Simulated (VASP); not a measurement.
Here is a VASP 6.6.1 calculation.

File INCAR:

```
ALGO = Normal
DIPOL = 0.5 0.5 0.327
EDIFF = 1E-6
EDIFFG = -0.005
ENCUT = 600
GGA = PS
IBRION = 2
IDIPOL = 3
ISIF = 3
ISMEAR = -1
LASPH = T
LCHARG = F
LDIPOL = T
LREAL = F
LWAVE = F
NELM = 60
NSW = 80
PREC = Accurate
SIGMA = 0.02
```

The input KPOINTS:

```
k-points
0
Gamma
  6 6 1
```

POSCAR

```
Sb
1.0
    4.7816513977      0.0000000000      0.0000000000
    0.0000000000      4.3964058403      0.0000000000
    0.0000000000      0.0000000000     29.0216962420
Sb
4
Direct
    0.0443451693      0.0000000000      0.3758521254
    0.4556548307      0.5000000000      0.3758521254
    0.5443451693      0.5000000000      0.2788304900
    0.9556548307      0.0000000000      0.2788304900
```

Potentials or basis: VASP PAW PBE potentials, release 64 (Sb).

Command:

```console
$ cat potpaw_PBE.64/Sb/POTCAR > POTCAR
$ mpirun -np 1 vasp_std > vasp.out
```

Q: Estimate the relaxed cell.

A: a = 4.694 Å, b = 4.328 Å, c = 28.922 Å, α = 90.00°, β = 90.00°, γ = 90.00°.

Q: Predict the space group after relaxing (to 0.1 Å).

A: Pmna (No. 53).

Step by step:
| step | energy change (eV) | largest force (eV/Å) | pressure (GPa) | volume (Å³) |
| --- | --- | --- | --- | --- |
| 1 | 0.0000 | 0.1533 | -0.36 | 610.10 |
| 2 | -0.0168 | 0.2370 | 0.25 | 580.23 |
| 3 | -0.0268 | 0.0862 | 0.00 | 591.21 |
| 4 | -0.0281 | 0.0667 | -0.01 | 590.62 |
| 5 | -0.0282 | 0.0697 | -0.01 | 590.29 |
| 6 | -0.0291 | 0.0256 | -0.01 | 589.18 |
| 7 | -0.0292 | 0.0012 | 0.00 | 588.54 |
| 8 | -0.0292 | 0.0018 | -0.01 | 588.49 |
| 9 | -0.0293 | 0.0053 | 0.00 | 588.01 |
| 10 | -0.0294 | 0.0138 | 0.02 | 586.97 |
| 11 | -0.0295 | 0.0042 | 0.01 | 587.31 |
| 12 | -0.0295 | 0.0029 | 0.00 | 587.52 |

Caveat: the relaxation moved the vacuum too, so the length across it says nothing of the material; the PAW data sets were made with another functional, which shifts forces and pressure a little.

Follow-up:

There is a fault in the input of the VASP run above. ISIF = 3 relaxes the whole cell, including the vector across the vacuum. That length has no physical value to relax to, so the relaxed volume means nothing, and if the vacuum shrinks the periodic images begin to interact. Only the in-plane vectors should relax.

So the calculation was run again with this line in the INCAR, all else as before:

```
LATTICE_CONSTRAINTS = .TRUE. .TRUE. .FALSE.
```

|  | first run | second run |
| --- | --- | --- |
| length of the vector across the vacuum (Å) | 28.922 | 29.022 |
| relaxed length of the first cell vector (Å) | 4.694 | 4.694 |
| relaxed length of the second cell vector (Å) | 4.328 | 4.328 |
| gap on the k mesh (eV) | 0.32 | 0.32 |

The first run's third vector and volume are artefacts of the relaxation. The in-plane vectors agree to 0.002 Å, so those stand.

Both runs used VASP 6.6.1, the later one in a build with local bug fixes that don't change this comparison. The second took 12 min on one core of an Intel Xeon 6975P-C, on a shared host.
